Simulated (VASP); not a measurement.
MgO: single point with LDA

MgO:

```xyz
2
Lattice="0.0000 2.2820 2.2820 2.2820 0.0000 2.2820 2.2820 2.2820 0.0000" Properties=species:S:1:pos:R:3 pbc="T T T"
Mg    0.0000    0.0000    0.0000
O     1.1410    1.1410    1.1410
```

```yaml
Program: VASP 6.6.1
Task: single point
Functional: LDA
Potentials_or_basis: VASP PAW LDA potentials, release 64 (Mg_sv, O)
Cutoff: 600 eV
k_mesh: 10 × 10 × 10
Occupations: gaussian, width 0.01 eV
Spin: no spin polarisation
```

```yaml
Pressure: -3.5 GPa
Band_gap_on_the_k_mesh: 3.56 eV, direct
```

Levels at points of the mesh, in eV from the valence-band top:
| k point | band 6 | band 7 | band 8 | band 9 | band 10 | band 11 |
| --- | --- | --- | --- | --- | --- | --- |
| (0.00, 0.00, 0.00) | 0.00 | 0.00 | 0.00 | 3.56 | 16.51 | 16.51 |
| (0.50, 0.00, 0.00) | -3.08 | -0.18 | -0.18 | 8.62 | 9.55 | 14.37 |
| (0.50, 0.50, 0.00) | -2.56 | -0.75 | -0.75 | 6.09 | 11.34 | 13.90 |

Run time: 17 s on 1 thread of AMD EPYC 7R43 64-Core Processor (Zen 3) (shared host), peak memory 0.11 GiB.

Caveat: the cutoff is under 1.25 times the usual one of these potentials, so pressure, stress and relaxed cells hold a basis-set (Pulay) error. LDA gaps usually lie below the measured ones, often by a third to a half.

Follow-up:

There is a fault in the input of the VASP run above. ENCUT = 600 eV leaves little margin over the default cutoff (ENMAX) of the Mg_sv potential. An incomplete basis shows most in the stress, where it acts as a false pressure (Pulay stress), and so also in a relaxed cell. The usual choice for stresses is about 1.3 times the largest ENMAX.

The run was repeated with this line in the INCAR, all else as before:

```
ENCUT = 650
```

|  | first run | second run |
| --- | --- | --- |
| pressure (GPa) | -3.46 | -3.77 |
| gap on the k mesh (eV) | 3.56 | 3.56 |

With the change the pressure falls by 0.31 GPa. As far as this setting goes, the second run's values are the better ones. The other settings and the input cell are as before, and weren't tested.

Both runs used VASP 6.6.1, the later one in a build with local bug fixes that don't change this comparison. The second took 9 s on one core of an Intel Xeon 6975P-C, on a shared host.

Command line:

```sh
cat potpaw_LDA.64/Mg_sv/POTCAR potpaw_LDA.64/O/POTCAR > POTCAR
mpirun -np 1 vasp_std > vasp.out
```
